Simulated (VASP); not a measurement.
Runs of VASP 6.6.1 on PmSe. The structure is cubic, space group F-43m (No. 216). Conventional cell: a = 6.446 Å, b = 6.446 Å, c = 6.446 Å, α = 90.00°, β = 90.00°, γ = 90.00°. Pm (site symmetry -43m) is surrounded by 4 Se at 2.79 Å. Se (site symmetry -43m) is surrounded by 4 Pm at 2.79 Å. The cell comes from a database or a generator and needn't be the stable form of this composition.

```csv
level,spin,U,gap on the mesh (eV),pressure (GPa),moment (μB)
LDA+U,"collinear, random start",Pm f U = 6 eV,none,1.6,4.67
PBE+U,"collinear, ferromagnetic start",Pm f U = 5 eV,none,5.8,5.00
PBE+U,"collinear, ferromagnetic start",Pm f U = 4 eV,none,6.1,4.99
LDA+U,off,Pm f U = 4 eV,none,-0.3,-
PBE+U,"collinear, random start",Pm f U = 4 eV,none,6.1,4.99
LDA+U,"collinear, ferromagnetic start",Pm f U = 4 eV,none,(a),(b)
PBE+U,"collinear, random start",Pm f U = 5 eV,none,5.8,5.00
LDA+U,"collinear, zero start",Pm f U = 4 eV,none,2.1,4.87
LDA+U,"collinear, random start",Pm f U = 4 eV,none,1.7,0.93
LDA+U,"collinear, ferromagnetic start",Pm f U = 6 eV,none,1.7,4.67
PBE+U,off,Pm f U = 4 eV,none,3.3,-
```

Alike in all rows: task single point; potentials or basis VASP PAW PBE potentials, release 64 (Pm, Se); cell as given; k mesh 5 × 5 × 5; cutoff (eV) 520; smearing gaussian 0.05 eV.

Task: Fill in the values left out.

Result: (a) 2.5; (b) 4.91.

Caveats: the magnetic or orbital state may not be the lowest (some runs); spin-orbit coupling is left out, which moves the levels of the heavy elements (some runs); the PAW data sets were made with another functional, which shifts forces and pressure a little (some runs); an odd number of electrons without spin polarisation forces a metal (some runs); a magnetic or distorted state may lie lower (some runs).

A k mesh can miss the band edges, and rows without SOC leave out spin-orbit coupling on Pm, Se.

A gap of «none» marks a metal or a gap under the smearing width.

Not every run made on this cell is shown here.

Wall-clock times with 2 atoms in the input: LDA+U single point (6 runs), 30 s to 2.8 min each; PBE+U single point (5 runs), 16 s to 2.2 min each. They ran on one MPI rank of Intel Xeon 6975P-C (Granite Rapids) or Intel Xeon Platinum 8375C (Ice Lake). Launch command: `mpirun -np 1 vasp_std > vasp.out`. Each time covers all that its run computed. The hosts were shared with other jobs.

Follow-up:

There is a warning in the output of one of the VASP runs behind these results (PmSe, LDA+U, 5×5×5 mesh):

```
Your highest band is occupied at some k-points! Unless you are
performing a calculation for an insulator or semiconductor, without
unoccupied bands, you have included TOO FEW BANDS!! Please increase
the parameter NBANDS in file INCAR to ensure that the highest band
is unoccupied at all k-points. It is always recommended to include
a few unoccupied bands to accelerate the convergence of
molecular-dynamics runs (even for insulators or semiconductors),
since the presence of unoccupied bands improves wavefunction
prediction and helps to suppress 'band-crossings'.
```

With 14 bands the highest one wasn't always empty. A run without an empty band can't tell whether further states should be occupied, and if they should, its results are off.

So the calculation was run again with this line in the INCAR, and nothing else changed:

```
NBANDS = 20
```

The warning no longer appears.

|  | first run | second run |
| --- | --- | --- |
| energy per atom, σ → 0 (eV) | -6.8970 | -6.7669 |
| pressure (GPa) | 2.08 | 2.55 |
| size of the cell's net moment (μB) | 4.87 | 4.91 |

With the change the energy per atom rises by 0.1301 eV and the pressure rises by 0.47 GPa. The second run ends at a higher free energy than the first, so it may have settled in another state. The other settings and the input cell are as before, and weren't tested.

Both runs used VASP 6.6.1, the later one in a build with local bug fixes that don't change this comparison. The second took 48 s on one core of an Intel Xeon 6975P-C, on a shared host.
